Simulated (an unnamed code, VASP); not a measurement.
# Al2O3 (Corundum) in two plane-wave programs, part 2 of 2

Aim: how closely do two programs agree when they are given the same cell, functional and k mesh? The cell is taken from a series of runs on this material, whose earlier steps may have relaxed, scaled, displaced or heated it; both programs get it as it stands.

VASP 6.6.1 and the unnamed code.

So far: The starting structure; the unnamed code: G0W0 gap, HSE06 form with 35 % exact exchange, screening 0.2078 1/A.

### 3. VASP: G0W0 gap, HSE06 form with 35 % exact exchange, screening 0.2078 1/A

Level of this step: G0W0 on HSE06; plane waves and PAW (Al_GW, O_GW) (VASP).

The same cell, functional and mesh now go to VASP, with its own data sets.

Lines of VASP's logs that name or quote its potential files are left out.

The run reads the wave functions of an earlier VASP run, which isn't shown here.

INCAR reads:

```
SYSTEM = Al2O3
PREC = Accurate
ENCUT = 440
ISMEAR = 0
SIGMA = 0.01
LREAL = .FALSE.
LHFCALC = .TRUE.
AEXX = 0.25
GGA = PE
HFSCREEN = 0.2
LASPH = .TRUE.
NBANDS = 384
PRECFOCK = Fast
ALGO = EVGW0
NELMGW = 1
ENCUTGW = 150
NOMEGA = 64
NBANDSGW = 32
LWAVE = .FALSE.
LCHARG = .FALSE.
```

POSCAR reads:

```
Al2O3
1.0
    2.3802500000      1.3742379782      4.3318666667
   -2.3802500000      1.3742379782      4.3318666667
    0.0000000000     -2.7484759565      4.3318666667
Al O
4 6
Direct
    0.3521600000      0.3521600000      0.3521600000
    0.1478400000      0.1478400000      0.1478400000
    0.6478400000      0.6478400000      0.6478400000
    0.8521600000      0.8521600000      0.8521600000
    0.5566800000      0.9433200000      0.2500000000
    0.2500000000      0.5566800000      0.9433200000
    0.9433200000      0.2500000000      0.5566800000
    0.4433200000      0.0566800000      0.7500000000
    0.7500000000      0.4433200000      0.0566800000
    0.0566800000      0.7500000000      0.4433200000
```

KPOINTS reads:

```
Automatic mesh
0
Gamma
4 4 4
0 0 0
```

Potentials, in the order of the species: Al_GW and O_GW (PBE family, release 64).

Started as:

```sh
$ mpirun -np 8 vasp_std
```

Numbers of over 12 decimals in the logs are rounded to 6 here.

Output:

```text
[banner, memory and clock lines left out]
running    8 mpi-ranks, on    1 nodes
 distrk:  each k-point on    8 cores,    1 groups
 distr:  one band on    1 cores,    8 groups

 POSCAR found type information on POSCAR AlO
 POSCAR found :  2 types and      10 ions
|                                                                             |
|           W    W    AA    RRRRR   N    N  II  N    N   GGGG   !!!           |
|           W    W   A  A   R    R  NN   N  II  NN   N  G    G  !!!           |
|           W    W  A    A  R    R  N N  N  II  N N  N  G       !!!           |
|           W WW W  AAAAAA  RRRRR   N  N N  II  N  N N  G  GGG   !            |
|           WW  WW  A    A  R   R   N   NN  II  N   NN  G    G                |
|           W    W  A    A  R    R  N    N  II  N    N   GGGG   !!!           |
|                                                                             |
|     For optimal performance we recommend to set                             |
|       NCORE = 2 up to number-of-cores-per-socket                            |
|     NCORE specifies how many cores store one orbital (NPAR=cpu/NCORE).      |
|     This setting can greatly improve the performance of VASP for DFT.       |
|     The default, NCORE=1 might be grossly inefficient on modern             |
|     multi-core architectures or massively parallel machines. Do your [...]  |
|     Unfortunately you need to use the default for GW and RPA                |
|     calculations (for HF NCORE is supported but not extensively tested      |
|     yet).                                                                   |
|                                                                             |

|                                                                             |
|           W    W    AA    RRRRR   N    N  II  N    N   GGGG   !!!           |
|           W    W   A  A   R    R  NN   N  II  NN   N  G    G  !!!           |
|           W    W  A    A  R    R  N N  N  II  N N  N  G       !!!           |
|           W WW W  AAAAAA  RRRRR   N  N N  II  N  N N  G  GGG   !            |
|           WW  WW  A    A  R   R   N   NN  II  N   NN  G    G                |
|           W    W  A    A  R    R  N    N  II  N    N   GGGG   !!!           |
|                                                                             |
|     The default for ENCUTGWSOFT is different in this version of VASP.       |
|     please manually set ENCUTGWSOFT =150 in the INCAR file.                 |
|                                                                             |

 LDA part: xc-table for (Slater+PW92), standard interpolation
 found WAVECAR, reading the header
 POSCAR, INCAR and KPOINTS ok, starting setup
 FFT: planning ... GRIDC
 FFT: planning ... GRID_SOFT
 FFT: planning ... GRID
 reading WAVECAR
 the WAVECAR file was read successfully
 initial charge from wavefunction

 The Fermi energy was updated, please check that it is located mid-gap
 values below the HOMO (VB) or above the LUMO (CB) will cause erroneous energies
 E-fermi :   7.8989

 calculate exact exchange contribution
 the WAVEDER file was read successfully
energies w=
    0.000    0.000    0.720    0.000    1.439    0.000    2.154    0.000
    2.865    0.000    3.570    0.000    4.267    0.000    4.957    0.000
    5.637    0.000    6.309    0.000    6.972    0.000    7.625    0.000
    8.269    0.000    8.904    0.000    9.532    0.000   10.152    0.000
   10.766    0.000   11.374    0.000   11.978    0.000   12.579    0.000
   13.177    0.000   13.774    0.000   14.371    0.000   14.971    0.000
   15.573    0.000   16.180    0.000   16.794    0.000   17.416    0.000
   18.048    0.000   18.692    0.000   19.351    0.000   20.026    0.000
   20.721    0.000   21.439    0.000   22.182    0.000   22.955    0.000
   23.762    0.000   24.607    0.000   25.496    0.000   26.434    0.000
   27.430    0.000   28.491    0.000   29.628    0.000   30.851    0.000
   32.175    0.000   33.615    0.000   35.193    0.000   36.931    0.000
   38.860    0.000   41.019    0.000   43.453    0.000   46.225    0.000
   49.412    0.000   53.121    0.000   57.495    0.000   62.731    0.000
   69.114    0.000   77.067    0.000   87.243    0.000  100.715    0.000
  119.369    0.000  146.858    0.000  191.315    0.000  275.230    0.000
 responsefunction array rank=     368
 LDA part: xc-table for (Slater+PW92), standard interpolation

 allocating   8 responsefunctions rank=   368
 shmem allocating  64 responsefunctions rank=   368
 response function shared by NCSHMEM nodes    1
 Doing            8  frequencies on each core in blocks of           64
NQ=   1    0.0000    0.0000    0.0000,
|.........|.........|.........|.........|.........|.........|.........|.........
 performed       1425000 updates of chi_q(r,r)
 total number of BLAS operations       1310.47 Gflops
NQ=   2    0.2500    0.0000   -0.0000,
|.........|.........|.........|.........|.........|.........|.........|.........
 performed       3956000 updates of chi_q(r,r)
 total number of BLAS operations       3805.37 Gflops
NQ=   3    0.5000    0.0000   -0.0000,
|.........|.........|.........|.........|.........|.........|.........|.........
 performed       5872000 updates of chi_q(r,r)
 total number of BLAS operations       5859.64 Gflops
NQ=   4    0.2500    0.2500   -0.0000,
|.........|.........|.........|.........|.........|.........|.........|.........
 performed       8403000 updates of chi_q(r,r)
 total number of BLAS operations       8354.54 Gflops
NQ=   5    0.5000    0.2500    0.0000,
|.........|.........|.........|.........|.........|.........|.........|.........
 performed      11081000 updates of chi_q(r,r)
 total number of BLAS operations      11070.53 Gflops
NQ=   6   -0.2500    0.2500    0.0000,
|.........|.........|.........|.........|.........|.........|.........|.........
 performed      13612000 updates of chi_q(r,r)
 total number of BLAS operations      13537.07 Gflops
NQ=   7    0.5000    0.5000   -0.0000,
|.........|.........|.........|.........|.........|.........|.........|.........
 performed      15528000 updates of chi_q(r,r)
 total number of BLAS operations      15480.62 Gflops
NQ=   8    0.2500    0.2500    0.2500,
|.........|.........|.........|.........|.........|.........|.........|.........
 performed      17174000 updates of chi_q(r,r)
 total number of BLAS operations      17216.38 Gflops
NQ=   9    0.5000    0.2500    0.2500,
|.........|.........|.........|.........|.........|.........|.........|.........
 performed      19705000 updates of chi_q(r,r)
 total number of BLAS operations      19782.87 Gflops
NQ=  10   -0.2500    0.2500    0.2500,
|.........|.........|.........|.........|.........|.........|.........|.........
 performed      22236000 updates of chi_q(r,r)
 total number of BLAS operations      22320.59 Gflops
NQ=  11    0.5000    0.5000    0.2500,
|.........|.........|.........|.........|.........|.........|.........|.........
 performed      24767000 updates of chi_q(r,r)
 total number of BLAS operations      24887.08 Gflops
NQ=  12   -0.2500    0.5000    0.2500,
|.........|.........|.........|.........|.........|.........|.........|.........
 performed      27298000 updates of chi_q(r,r)
 total number of BLAS operations      27424.80 Gflops
NQ=  13    0.5000    0.5000    0.5000,
|.........|.........|.........|.........|.........|.........|.........|.........
 performed      28723000 updates of chi_q(r,r)
 total number of BLAS operations      28870.01 Gflops
 resolving degeneracies of screened two electron integrals

 calculate QP shifts <psi_nk| G(iteration)W_0 |psi_nk>: iteration 1
 entering main loop
```

From OUTCAR (step 3):

```text
ion  position               nearest neighbor table
   1  0.352  0.352  0.352-   9 1.85  10 1.85   8 1.85   7 1.97   5 1.97   6 1.97
   2  0.148  0.148  0.148-  10 1.85   9 1.85   8 1.85   6 1.97   5 1.97   7 1.97
   3  0.648  0.648  0.648-   6 1.85   7 1.85   5 1.85  10 1.97   8 1.97   9 1.97
   4  0.852  0.852  0.852-   7 1.85   6 1.85   5 1.85   9 1.97   8 1.97  10 1.97
   5  0.557  0.943  0.250-   3 1.85   4 1.85   1 1.97   2 1.97
   6  0.250  0.557  0.943-   3 1.85   4 1.85   2 1.97   1 1.97
   7  0.943  0.250  0.557-   4 1.85   3 1.85   1 1.97   2 1.97
   8  0.443  0.057  0.750-   1 1.85   2 1.85   3 1.97   4 1.97
   9  0.750  0.443  0.057-   1 1.85   2 1.85   4 1.97   3 1.97
  10  0.057  0.750  0.443-   2 1.85   1 1.85   3 1.97   4 1.97

  LATTYP: Found a trigonal (rhomboedric) cell.
 ALAT       =     5.1302230849
 COS(alpha) =     0.5694707703

 Subroutine GETGRP returns: Found 12 space group operations
 (whereof  6 operations were pure point group operations)

The static configuration has the point symmetry S_6 .
 The point group associated with its full space group is D_3d.

 Found     13 irreducible k-points:

   k-points           NKPTS =     13   k-points in BZ     NKDIM =     64   number of bands    NBANDS=    384

   dimension x,y,z NGX =    36 NGY =   36 NGZ =   36
   dimension x,y,z NGXF=    72 NGYF=   72 NGZF=   72

   ENCUT  =  440.0 eV  32.34 Ry    5.69 a.u.   8.77  8.77  8.77*2*pi/ulx,y,z

   NELECT =      48.0000    total number of electrons

  energy-cutoff  :      440.00
  volume of cell :       85.02
      direct lattice vectors                 reciprocal lattice vectors
     2.380250000  1.374237978  4.331866667     0.210061968  0.121279334  0.076949121
    -2.380250000  1.374237978  4.331866667    -0.210061968  0.121279334  0.076949121
     0.000000000 -2.748475957  4.331866667     0.000000000 -0.242558668  0.076949121

 k-points in reciprocal lattice and weights: Automatic mesh
   0.00000000  0.00000000  0.00000000       0.016
   0.25000000  0.00000000 -0.00000000       0.094
   0.50000000  0.00000000 -0.00000000       0.047
   0.25000000  0.25000000 -0.00000000       0.094
   0.50000000  0.25000000  0.00000000       0.188
  -0.25000000  0.25000000  0.00000000       0.094
   0.50000000  0.50000000 -0.00000000       0.047
   0.25000000  0.25000000  0.25000000       0.031
   0.50000000  0.25000000  0.25000000       0.094
  -0.25000000  0.25000000  0.25000000       0.094
   0.50000000  0.50000000  0.25000000       0.094
  -0.25000000  0.50000000  0.25000000       0.094
   0.50000000  0.50000000  0.50000000       0.016

 E-fermi :   7.8989

 QP shifts <psi_nk| G(iteration)W_0 |psi_nk>: iteration 1
 for sc-GW calculations column KS-energies equals QP-energies in previous step
 and V_xc(KS)=  KS-energies - (<T + V_ion + V_H > + <T+V_H+V_ion>^1  + <V_x>^1)
 k-point   1 :       0.0000    0.0000    0.0000
  band No.  KS-energies  QP-energies   sigma(KS)   V_xc(KS)     V^pw_x(r,r')   Z            occupation Imag(sigma)
    ...
     21       3.2605       2.6928     -21.5702     -20.8831     -25.4628       0.8261       2.0000       0.0644
     22       3.7928       3.2954     -22.0803     -21.4817     -25.8100       0.8308       2.0000       0.0605
     23       3.7928       3.2954     -22.0803     -21.4817     -25.8100       0.8308       2.0000       0.0605
     24       3.8503       3.3731     -22.0151     -21.4408     -25.7049       0.8310       2.0000       0.0604
     25      11.9475      13.0006     -11.8404     -13.0525      -8.2637       0.8688       0.0000      -0.0466
     26      14.9216      15.8706      -9.7187     -10.8062      -5.7598       0.8726       0.0000      -0.0556
     27      16.6836      17.9801     -10.3379     -11.8392      -6.2611       0.8635       0.0000      -0.0564
     28      17.4320      18.5527     -10.2545     -11.5510      -6.0204       0.8644       0.0000      -0.0615
    ...

 k-point   2 :       0.2500    0.0000   -0.0000
  band No.  KS-energies  QP-energies   sigma(KS)   V_xc(KS)     V^pw_x(r,r')   Z            occupation Imag(sigma)
    ...
     21       2.9847       2.3973     -21.4037     -20.6927     -25.2715       0.8262       2.0000       0.0646
     22       3.3367       2.7846     -21.6208     -20.9536     -25.4421       0.8275       2.0000       0.0631
     23       3.6652       3.1477     -21.9199     -21.2961     -25.6833       0.8295       2.0000       0.0613
     24       3.7152       3.2149     -21.9158     -21.3130     -25.6560       0.8300       2.0000       0.0613
     25      13.2492      14.3989     -12.4877     -13.8207      -8.8935       0.8625       0.0000      -0.0481
     26      15.9198      17.0878     -10.3137     -11.6618      -6.3053       0.8664       0.0000      -0.0554
     27      15.9908      17.0477     -10.3508     -11.5720      -6.3574       0.8655       0.0000      -0.0576
     28      16.6555      17.6860     -10.2602     -11.4541      -6.2691       0.8632       0.0000      -0.0586
    ...

 k-point   3 :       0.5000    0.0000   -0.0000
  band No.  KS-energies  QP-energies   sigma(KS)   V_xc(KS)     V^pw_x(r,r')   Z            occupation Imag(sigma)
    ...
     21       2.8258       2.2070     -21.2103     -20.4612     -25.0882       0.8260       2.0000       0.0651
     22       2.8258       2.2070     -21.2103     -20.4612     -25.0882       0.8260       2.0000       0.0651
     23       3.5224       2.9865     -21.7048     -21.0576     -25.5082       0.8281       2.0000       0.0626
     24       3.5224       2.9865     -21.7048     -21.0576     -25.5082       0.8281       2.0000       0.0626
     25      15.3249      16.3977     -11.0836     -12.3264      -7.2120       0.8633       0.0000      -0.0552
     26      15.3249      16.3977     -11.0836     -12.3264      -7.2120       0.8633       0.0000      -0.0552
     27      15.5030      16.6973     -11.0917     -12.4739      -7.1146       0.8641       0.0000      -0.0551
     28      15.5030      16.6973     -11.0917     -12.4739      -7.1146       0.8641       0.0000      -0.0551
    ...

 k-point   4 :       0.2500    0.2500   -0.0000
  band No.  KS-energies  QP-energies   sigma(KS)   V_xc(KS)     V^pw_x(r,r')   Z            occupation Imag(sigma)
    ...
     21       2.8250       2.2395     -21.4497     -20.7431     -25.1991       0.8286       2.0000       0.0626
     22       3.1610       2.5811     -21.4247     -20.7229     -25.2998       0.8262       2.0000       0.0644
     23       3.5566       3.0362     -21.7779     -21.1507     -25.5095       0.8298       2.0000       0.0613
     24       3.6508       3.1308     -21.9109     -21.2840     -25.6731       0.8294       2.0000       0.0613
     25      13.5265      14.6857     -12.5210     -13.8692      -8.9052       0.8599       0.0000      -0.0488
     26      15.9910      17.1699     -10.3679     -11.7293      -6.3560       0.8660       0.0000      -0.0555
     27      16.0119      17.0574     -10.4149     -11.6243      -6.4348       0.8644       0.0000      -0.0578
     28      16.6228      17.6666     -10.1030     -11.3098      -6.0776       0.8650       0.0000      -0.0585
    ...

[... 4 further parts left out ...]
```

### 4. Comparison

Known differences besides the potentials themselves: exact exchange at q = 0 is treated differently, which shows on coarse meshes; VASP keeps PBE cores, the unnamed code makes them for the functional; fixed occupations in the unnamed code, narrow Gaussian smearing in VASP; the cutoff is 420 eV in the unnamed code and 440 eV in VASP; the unnamed code integrates over frequency by contour deformation, VASP on a grid of NOMEGA points; the unnamed code's G0W0 levels solve the quasiparticle equation, VASP's are linearised. Total energies have different zeros and are not compared.

The two programs side by side:

```tsv
quantity	unnamed code	VASP	difference
G0W0 gap on the mesh (eV)	9.99	9.63	+0.36
Kohn-Sham gap under it (eV)	8.85	8.10	+0.75
```

### 5. What came out

| Property | Result |
| --- | --- |
| difference in G0W0 gap on the mesh (G0W0 gap, HSE06 form with 35 % exact exchange, screening 0.2078 1/A) | 0.36 eV |

The difference in G0W0 gap on the mesh is 0.36 eV (G0W0 gap, HSE06 form with 35 % exact exchange, screening 0.2078 1/A). Part of the difference in the G0W0 gap can come from VASP's linearised levels. Such differences can come from data sets, numerical settings and the points named under the comparisons, not from the functional's error against experiment.

### Correction: the share of exact exchange, and the frequency grid

The two programs did not start from the same functional. The comparison was meant to have 35 % exact exchange, as the headings say and as the unnamed code was given, but the INCAR of VASP's run of step 3 has AEXX = 0.25. That is a valid input, so VASP had no reason to object, and the first comparison says nothing about the programs. The ground state, the empty bands and the GW step all have to be run again with the right share.

The frequency grid is coarse too. With NOMEGA = 64 and the range left to VASP, the grid reaches 275 eV, and near 10 eV its points lie 0.62 eV apart. Unless CSHIFT is set, fewer frequencies also mean a wider broadening of the response, and a wide broadening shifts the quasiparticle levels.

The rerun takes more frequencies, sets the end of the grid's dense part (OMEGAMAX), and fixes CSHIFT so that grid and broadening can be tested one at a time. After a fresh ground state and empty bands, the GW step runs with these changes:

```diff
-AEXX = 0.25
+AEXX = 0.35
-HFSCREEN = 0.2
+HFSCREEN = 0.2078
-NOMEGA = 64
+NOMEGA = 384
+MAXMEM = 1400
+OMEGAMAX = 30
+CSHIFT = 0.2
```

MAXMEM only caps each rank's memory. Started by `mpirun -np 16 vasp_std`, it gives these band edges in OUTCAR:

```text
 k-point   1 :       0.0000    0.0000    0.0000
  band No.  KS-energies  QP-energies   sigma(KS)   V_xc(KS)     V^pw_x(r,r')   Z            occupation Imag(sigma)
    ...
     24       3.3366       3.2143     -22.1052     -21.9596     -25.7272       0.8407       2.0000       0.0176
     25      12.1745      13.1125     -11.6742     -12.7445      -8.1364       0.8763       0.0000      -0.0234
```

One finer run alone wouldn't show convergence, so it is part of a series:

| run | NOMEGA | OMEGAMAX (eV) | CSHIFT (eV) | spacing near 10 eV (eV) | gap (eV) |
| --- | --- | --- | --- | --- | --- |
| first run | 64 | default | default | 0.62 | 9.628 |
| with AEXX mended | 64 | default | default | 0.64 | 9.908 |
| test | 192 | 30 | 0.4 | 0.30 | 9.904 |
| test | 192 | 30 | 0.2 | 0.30 | 9.899 |
| rerun | 384 | 30 | 0.2 | 0.15 | 9.898 |

Doubling the grid from 192 to 384 points moves the gap by 1 meV. Halving the broadening from 0.4 to 0.2 eV moves it by 5 meV. The rerun is thus converged in the frequency integration to about 0.02 eV. The first run was on 8 MPI ranks of Intel Xeon Platinum 8488C (Sapphire Rapids), shared host. The new runs used another build of VASP 6.6.1, on 16 MPI ranks of AMD EPYC (Zen 3) in a virtual machine, shared host.

The quasiparticle gap on this mesh is 9.90 eV, not 9.63 eV: the first set-up put it 0.27 eV (3 %) too low. The reruns keep the bands, response cutoff and k mesh of the first, so they say nothing about convergence in those.

Beside the unnamed code, whose run is unchanged:

| quantity (eV) | unnamed code | VASP, first | VASP, rerun | difference, first | difference, rerun |
| --- | --- | --- | --- | --- | --- |
| G0W0 gap | 9.99 | 9.63 | 9.90 | +0.36 | +0.09 |
| starting gap | 8.85 | 8.10 | 8.84 | +0.75 | +0.01 |

The two programs' G0W0 gaps were 0.36 eV apart, and now are 0.09 eV apart. Most of the first difference came from VASP's set-up.

[Lines on the potential files, build, host, timing and source positions are cut from VASP's logs without a mark.]

[Logs are printed without paths, hosts, clocks, repeated set-up lines and the standing remarks that a program may print on its own settings, such as how far it seeks lower states.]

[Hosts, paths, dates, database ids (printed as entryN), source tags and the programs' standing remarks are cut or masked in the printed files.]
